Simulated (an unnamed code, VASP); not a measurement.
# TaAu (Au-Ta-Ta-Au stack, (111) layers) in two plane-wave programs, part 2 of 3

Aim: how closely do two programs agree when they are given the same cell, functional and k mesh? The cell is taken from a series of runs on this material, whose earlier steps may have relaxed, scaled, displaced or heated it; both programs get it as it stands.

VASP 6.6.1 and the unnamed code.

So far: Starting point; the unnamed code: zone-centre phonons, LDA.

## Step 3: VASP: zone-centre phonons, LDA

Level of this step: LDA; plane waves and PAW (Au, Ta_pv) (VASP).

The same cell, functional (in two slightly different forms), mesh and smearing now go to VASP, with its own data sets.

Lines of VASP's logs that name or quote its potential files are left out.

INCAR reads:

```
SYSTEM = TaAu
PREC = Accurate
ENCUT = 500
EDIFF = 1E-08
NELM = 120
ISMEAR = 1
SIGMA = 0.2
LREAL = .FALSE.
ALGO = Normal
GGA = CA
NBANDS = 28
LASPH = .TRUE.
LORBIT = 11
LWAVE = .FALSE.
LCHARG = .FALSE.
ISIF = 2
LDIPOL = .TRUE.
IDIPOL = 3
DIPOL = 0.5 0.5 0.238
LVHAR = .TRUE.
IBRION = 8
GGA_COMPAT = .FALSE.
NELMDL = -8
KPAR = 2
```

POSCAR reads:

```
TaAu
1.0
    2.8264325934      0.0000027669      0.0000000000
   -1.4132186929      2.4477610445      0.0000000000
    0.0000000000      0.0000000000     38.2464778836
Au Ta
2 2
Direct
    0.0000000000      0.0000000000      0.1441661372
    0.0000000000      0.0000000000      0.3323023119
    0.3333333333      0.6666666667      0.2051030032
    0.6666666667      0.3333333333      0.2713654459
```

KPOINTS reads:

```
Automatic mesh
0
Gamma
6 6 1
0 0 0
```

Potentials, in the order of the species: Au and Ta_pv (LDA family, release 64).

Started as:

```bash
mpirun -np 2 vasp_std
```

Log:

```text
[banner, memory and clock lines left out]
running    2 mpi-ranks, on    1 nodes
 distrk:  each k-point on    1 cores,    2 groups
 distr:  one band on    1 cores,    1 groups

 POSCAR found type information on POSCAR AuTa
 POSCAR found :  2 types and       4 ions
 LDA part: xc-table for (Slater(with rela. corr.)+CA(PZ))
 , standard interpolation
 POSCAR, INCAR and KPOINTS ok, starting setup
 FFT: planning ... GRIDC
 FFT: planning ... GRID_SOFT
 FFT: planning ... GRID
 WAVECAR not read
 entering main loop
       N       E                     dE             d eps       ncg     rms          rms(c)
DAV:   1     0.309357160394E+03    0.30936E+03   -0.21354E+04   472   0.125E+03
DAV:   2    -0.234751965065E+02   -0.33283E+03   -0.32651E+03   520   0.296E+02
DAV:   3    -0.372006883121E+02   -0.13725E+02   -0.13261E+02   456   0.580E+01
DAV:   4    -0.376347881323E+02   -0.43410E+00   -0.42386E+00   568   0.959E+00
DAV:   5    -0.376433449701E+02   -0.85568E-02   -0.85300E-02   520   0.122E+00
DAV:   6    -0.376436908258E+02   -0.34586E-03   -0.34583E-03   568   0.233E-01
DAV:   7    -0.376437031021E+02   -0.12276E-04   -0.12276E-04   516   0.404E-02
DAV:   8    -0.376437039547E+02   -0.85256E-06   -0.85228E-06   588   0.882E-03    0.246E+01
DAV:   9    -0.389897762685E+02   -0.13461E+01   -0.77475E+01   476   0.529E+01    0.220E+01
DAV:  10    -0.333731302590E+02    0.56166E+01   -0.44693E+01   420   0.243E+01    0.999E+00
DAV:  11    -0.331876008073E+02    0.18553E+00   -0.27323E+00   432   0.808E+00    0.134E+00
DAV:  12    -0.331773928176E+02    0.10208E-01   -0.11372E-01   468   0.196E+00    0.726E-01
DAV:  13    -0.331759585503E+02    0.14343E-02   -0.50323E-03   508   0.402E-01    0.511E-01
DAV:  14    -0.331758877133E+02    0.70837E-04   -0.88716E-03   456   0.407E-01    0.175E-01
[...]
DAV:  24    -0.331748346345E+02   -0.16328E-05   -0.11624E-07   292   0.642E-04    0.310E-04
DAV:  25    -0.331748358975E+02   -0.12630E-05   -0.37591E-08   292   0.462E-04    0.130E-04
DAV:  26    -0.331748364672E+02   -0.56976E-06   -0.13464E-08   276   0.375E-04    0.102E-04
DAV:  27    -0.331748366625E+02   -0.19525E-06   -0.34157E-09   264   0.173E-04    0.614E-05
DAV:  28    -0.331748367676E+02   -0.10512E-06   -0.18467E-09   244   0.985E-05    0.311E-05
DAV:  29    -0.331748368029E+02   -0.35252E-07   -0.28776E-10   248   0.668E-05    0.856E-06
DAV:  30    -0.331748368148E+02   -0.11901E-07    0.62286E-11   216   0.292E-05    0.403E-06
DAV:  31    -0.331748368238E+02   -0.90713E-08    0.69227E-11   220   0.218E-05
   1 F= -.33174837E+02 E0= -.33173153E+02  d E =-.504997E-02
 Linear response reoptimize wavefunctions to high precision
DAV:   1    -0.331748368254E+02   -0.15439E-08    0.15866E-10   208   0.140E-05
DAV:   2    -0.331748368253E+02    0.72760E-10    0.16051E-10   200   0.610E-06
 Linear response DOF=           4
 Linear response progress:
  Degree of freedom:   1/  4
       N       E                     dE             d eps       ncg     rms          rms(c)
RMM:   1    -0.268434221129E+00   -0.26843E+00   -0.23087E-01  1919   0.264E+00
RMM:   2    -0.267861151422E+00    0.57307E-03   -0.98963E-03  1592   0.468E-01    0.993E-02
RMM:   3    -0.267178746312E+00    0.68241E-03   -0.44373E-04  1760   0.983E-02    0.518E-02
RMM:   4    -0.266746209904E+00    0.43254E-03   -0.69133E-04  1871   0.102E-01    0.150E-02
RMM:   5    -0.266744827650E+00    0.13823E-05   -0.13015E-05  1823   0.178E-02    0.106E-02
RMM:   6    -0.266739476482E+00    0.53512E-05   -0.45253E-06  1876   0.774E-03    0.180E-02
RMM:   7    -0.266656400315E+00    0.83076E-04   -0.36512E-06  1844   0.818E-03    0.828E-04
RMM:   8    -0.266651802882E+00    0.45974E-05   -0.21943E-07  1891   0.203E-03    0.779E-04
RMM:   9    -0.266651109988E+00    0.69289E-06   -0.48900E-08  1902   0.847E-04    0.275E-04
RMM:  10    -0.266650902163E+00    0.20783E-06   -0.12052E-08  1971   0.398E-04    0.113E-04
RMM:  11    -0.266650827441E+00    0.74721E-07   -0.10836E-08  2037   0.131E-04    0.385E-05
RMM:  12    -0.266650783372E+00    0.44069E-07   -0.18682E-09  2007   0.561E-05    0.160E-05
RMM:  13    -0.266650717714E+00    0.65658E-07   -0.18080E-10  2100   0.218E-05    0.646E-06
RMM:  14    -0.266650682123E+00    0.35591E-07    0.72930E-10  1973   0.862E-06    0.529E-06
RMM:  15    -0.266650672604E+00    0.95188E-08    0.66679E-10  1936   0.375E-06    0.130E-06
 first order change of Fermi-energy   0.17878E-03
 force on displaced ion       1 direction 1 :  -1.253   0.001   0.001
 Linear response progress:
  Degree of freedom:   2/  4
       N       E                     dE             d eps       ncg     rms          rms(c)
RMM:   1    -0.245847425782E+01   -0.24585E+01   -0.10968E+01  1151   0.986E+00
RMM:   2    -0.825096907270E+00    0.16334E+01   -0.23553E+00   619   0.272E+00    0.300E+00
RMM:   3    -0.160363746746E+02   -0.15211E+02   -0.14982E+00   923   0.711E+00    0.226E+01
RMM:   4    -0.417779914118E+00    0.15619E+02   -0.43519E+00   868   0.606E+00    0.106E+00
RMM:   5    -0.351710768129E+00    0.66069E-01   -0.41935E-02   633   0.778E-01    0.413E-01
RMM:   6    -0.346588526401E+00    0.51222E-02   -0.54689E-03   653   0.306E-01    0.120E-01
RMM:   7    -0.346589093914E+00   -0.56751E-06   -0.10738E-03   689   0.108E-01    0.114E-01
RMM:   8    -0.346593485033E+00   -0.43911E-05   -0.19113E-04   628   0.561E-02    0.726E-02
RMM:   9    -0.346719355050E+00   -0.12587E-03   -0.11274E-04   642   0.453E-02    0.538E-02
RMM:  10    -0.346797311427E+00   -0.77956E-04   -0.26033E-05   633   0.177E-02    0.229E-02
RMM:  11    -0.346827239094E+00   -0.29928E-04   -0.10093E-05   651   0.716E-03    0.113E-02
RMM:  12    -0.346901848724E+00   -0.74610E-04    0.33734E-06   626   0.742E-03    0.590E-03
RMM:  13    -0.346967058550E+00   -0.65210E-04    0.62229E-06   713   0.413E-03    0.221E-03
RMM:  14    -0.347017023374E+00   -0.49965E-04    0.25475E-06   658   0.368E-03    0.127E-03
[...]
RMM:  20    -0.347051577397E+00   -0.97265E-07   -0.11932E-07   686   0.148E-04    0.634E-05
RMM:  21    -0.347051017731E+00    0.55967E-06   -0.25213E-07   683   0.828E-05    0.659E-05
RMM:  22    -0.347050288767E+00    0.72896E-06   -0.38228E-08   667   0.602E-05    0.299E-05
RMM:  23    -0.347049952267E+00    0.33650E-06   -0.28707E-08   661   0.359E-05    0.169E-05
RMM:  24    -0.347049651668E+00    0.30060E-06   -0.84835E-09   652   0.335E-05    0.115E-05
RMM:  25    -0.347049573395E+00    0.78273E-07   -0.18044E-08   636   0.123E-05    0.383E-06
RMM:  26    -0.347049540257E+00    0.33138E-07   -0.51766E-09   577   0.868E-06    0.479E-07
RMM:  27    -0.347049533679E+00    0.65777E-08    0.39069E-09   525   0.226E-06    0.298E-07
 first order change of Fermi-energy   0.43906E+00
 force on displaced ion       1 direction 3 :   0.000   0.000  -1.841
 Linear response progress:
  Degree of freedom:   3/  4
       N       E                     dE             d eps       ncg     rms          rms(c)
RMM:   1    -0.115297686868E+00   -0.11530E+00    0.13271E+01  1137   0.206E+01
RMM:   2    -0.146801147805E+00   -0.31503E-01   -0.34806E-02  1737   0.115E+00    0.129E-01
RMM:   3    -0.145868105963E+00    0.93304E-03   -0.43932E-03  2006   0.275E-01    0.618E-02
RMM:   4    -0.145168100529E+00    0.70001E-03   -0.49656E-04  2281   0.106E-01    0.296E-02
RMM:   5    -0.144902653913E+00    0.26545E-03   -0.55087E-05  2290   0.290E-02    0.127E-02
RMM:   6    -0.144927840370E+00   -0.25186E-04   -0.58371E-05  2069   0.197E-02    0.414E-02
RMM:   7    -0.144845321147E+00    0.82519E-04   -0.42370E-05  2003   0.136E-02    0.119E-03
RMM:   8    -0.144847886948E+00   -0.25658E-05   -0.25207E-05  2293   0.477E-03    0.913E-04
RMM:   9    -0.144849063992E+00   -0.11770E-05   -0.16887E-05  2233   0.212E-03    0.494E-04
RMM:  10    -0.144849649020E+00   -0.58503E-06   -0.11749E-05  2225   0.120E-03    0.282E-04
RMM:  11    -0.144850162081E+00   -0.51306E-06   -0.75840E-06  2340   0.749E-04    0.164E-04
RMM:  12    -0.144850448264E+00   -0.28618E-06   -0.51212E-06  2286   0.494E-04    0.633E-05
RMM:  13    -0.144850637444E+00   -0.18918E-06   -0.37537E-06  2314   0.327E-04    0.490E-05
RMM:  14    -0.144850698637E+00   -0.61193E-07   -0.28099E-06  2180   0.221E-04    0.117E-05
[...]
RMM:  20    -0.144850709047E+00   -0.16617E-08   -0.54582E-07  1935   0.370E-05    0.576E-06
RMM:  21    -0.144850711054E+00   -0.20064E-08   -0.41896E-07  2115   0.314E-05    0.126E-05
RMM:  22    -0.144850704974E+00    0.60797E-08   -0.32919E-07  2074   0.254E-05    0.788E-06
RMM:  23    -0.144850705004E+00   -0.30595E-10   -0.25459E-07   925   0.170E-05    0.853E-06
RMM:  24    -0.144850707595E+00   -0.25909E-08   -0.19989E-07  1554   0.150E-05    0.120E-05
RMM:  25    -0.144850698942E+00    0.86537E-08   -0.15597E-07  2762   0.200E-05    0.230E-06
RMM:  26    -0.144850698460E+00    0.48155E-09   -0.12315E-07  1747   0.998E-06    0.355E-06
RMM:  27    -0.144850703101E+00   -0.46408E-08   -0.97188E-08  1961   0.103E-05    0.436E-06
 first order change of Fermi-energy  -0.69252E-04
 force on displaced ion       3 direction 1 :  -0.073   0.002   0.001
 Linear response progress:
  Degree of freedom:   4/  4
       N       E                     dE             d eps       ncg     rms          rms(c)
RMM:   1    -0.233727750629E+01   -0.23373E+01   -0.62991E-01   637   0.228E+01
RMM:   2    -0.728464552587E+00    0.16088E+01   -0.20797E+00   651   0.284E+00    0.293E+00
RMM:   3    -0.155020253560E+02   -0.14774E+02    0.27204E+00   908   0.720E+00    0.226E+01
RMM:   4    -0.310428176756E+00    0.15192E+02   -0.36450E+00   945   0.597E+00    0.142E+00
RMM:   5    -0.293332723359E+00    0.17095E-01   -0.51950E-02   809   0.957E-01    0.801E-01
RMM:   6    -0.283856441325E+00    0.94763E-02   -0.18454E-02   831   0.405E-01    0.375E-01
RMM:   7    -0.279649161256E+00    0.42073E-02   -0.43741E-03   854   0.185E-01    0.593E-02
RMM:   8    -0.279524964894E+00    0.12420E-03    0.25227E-04   737   0.684E-02    0.328E-02
RMM:   9    -0.279637534553E+00   -0.11257E-03   -0.91247E-04   733   0.376E-02    0.472E-02
RMM:  10    -0.279540194777E+00    0.97340E-04    0.47837E-06   758   0.193E-02    0.177E-02
RMM:  11    -0.279589410317E+00   -0.49216E-04   -0.20098E-04   790   0.107E-02    0.452E-03
RMM:  12    -0.279633709256E+00   -0.44299E-04   -0.16942E-05   704   0.766E-03    0.627E-03
RMM:  13    -0.279675098715E+00   -0.41389E-04   -0.11956E-04   764   0.374E-03    0.415E-03
RMM:  14    -0.279719209039E+00   -0.44110E-04   -0.23949E-05   720   0.420E-03    0.115E-03
[...]
RMM:  22    -0.279746891598E+00    0.64052E-06   -0.63453E-07   717   0.896E-05    0.400E-05
RMM:  23    -0.279746386666E+00    0.50493E-06   -0.41276E-07   705   0.707E-05    0.138E-05
RMM:  24    -0.279746132090E+00    0.25458E-06   -0.33435E-07   702   0.450E-05    0.668E-06
RMM:  25    -0.279746009313E+00    0.12278E-06   -0.20157E-07   664   0.276E-05    0.126E-06
RMM:  26    -0.279746027488E+00   -0.18175E-07   -0.44939E-07   662   0.144E-05    0.157E-06
RMM:  27    -0.279745995185E+00    0.32303E-07   -0.19215E-07   661   0.933E-06    0.706E-07
RMM:  28    -0.279745987202E+00    0.79823E-08   -0.12912E-07   567   0.629E-06    0.100E-06
RMM:  29    -0.279745991587E+00   -0.43851E-08   -0.82880E-08   365   0.433E-06    0.653E-07
 first order change of Fermi-energy  -0.14107E+00
 force on displaced ion       3 direction 3 :  -0.000   0.000 -15.539
 Linear response finished
```

## A fault in the set-up: the dipole correction in a response run

The input of VASP's phonon run in step 3 combines linear response (IBRION = 8) with the dipole correction (LDIPOL). VASP doesn't warn of that, but in this version the combination can spoil the modes that move atoms along the normal. The modes show it: a free slab can be moved in any direction at no cost, so three of them must be zero, yet only two lie within 10 cm⁻¹ of zero.

The rerun leaves the dipole correction out. Changes to INCAR:

```diff
-LDIPOL = .TRUE.
-IDIPOL = 3
-DIPOL = 0.5 0.5 0.238
-LVHAR = .TRUE.
```

The runs side by side:

| run | LDIPOL |
| --- | --- |
| first run | on |
| rerun | off |
| finite displacements | on |

The modes in cm⁻¹, with imaginary ones negative and each column sorted, so that a row need not be the same vibration throughout:

| no. | first run | rerun | finite displacements |
| --- | --- | --- | --- |
| 1 | -68.2 | -47.4 | -47.3 |
| 2 | -47.4 | -47.4 | -47.3 |
| 3 | -47.4 | -0.2 | -0.1 |
| 4 | -0.2 | -0.2 | -0.1 |
| 5 | -0.2 | 0.0 | 0.0 |
| 6 | 46.7 | 46.7 | 46.7 |
| 7 | 46.7 | 46.7 | 46.7 |
| 8 | 61.2 | 61.2 | 61.1 |
| 9 | 61.2 | 61.2 | 61.1 |
| 10 | 71.3 | 71.4 | 71.3 |
| 11 | 143.2 | 122.7 | 122.9 |
| 12 | 175.6 | 175.3 | 175.3 |

Finite displacements (IBRION = 6) are an independent check, and do work with the dipole correction. Row by row, the rerun and that check differ by at most 0.2 cm⁻¹. The first run was on 2 MPI ranks of AMD EPYC 7B13 (Zen 3), shared host. The new runs used another build of VASP 6.6.1, on 4 MPI ranks of AMD EPYC (Zen 3) in a virtual machine, shared host.

Row by row, the first run and the rerun differ most at no. 1 (-68.2 against -47.4 cm⁻¹), no. 3 (-47.4 against -0.2 cm⁻¹) and no. 11 (143.2 against 122.7 cm⁻¹). The new values replace the first ones. The other numbers above are still those of the first settings.

(Continued in part 3 of 3.)

[Lines on the potential files, build, host, timing and source positions are cut from VASP's logs without a mark.]

[Logs are printed without paths, hosts, clocks, repeated set-up lines and the standing remarks that a program may print on its own settings, such as how far it seeks lower states.]

[Hosts, paths, dates, database ids (printed as entryN), source tags and the programs' standing remarks are cut or masked in the printed files.]

[VASP runs that did not converge can be left out without a line of their own.]
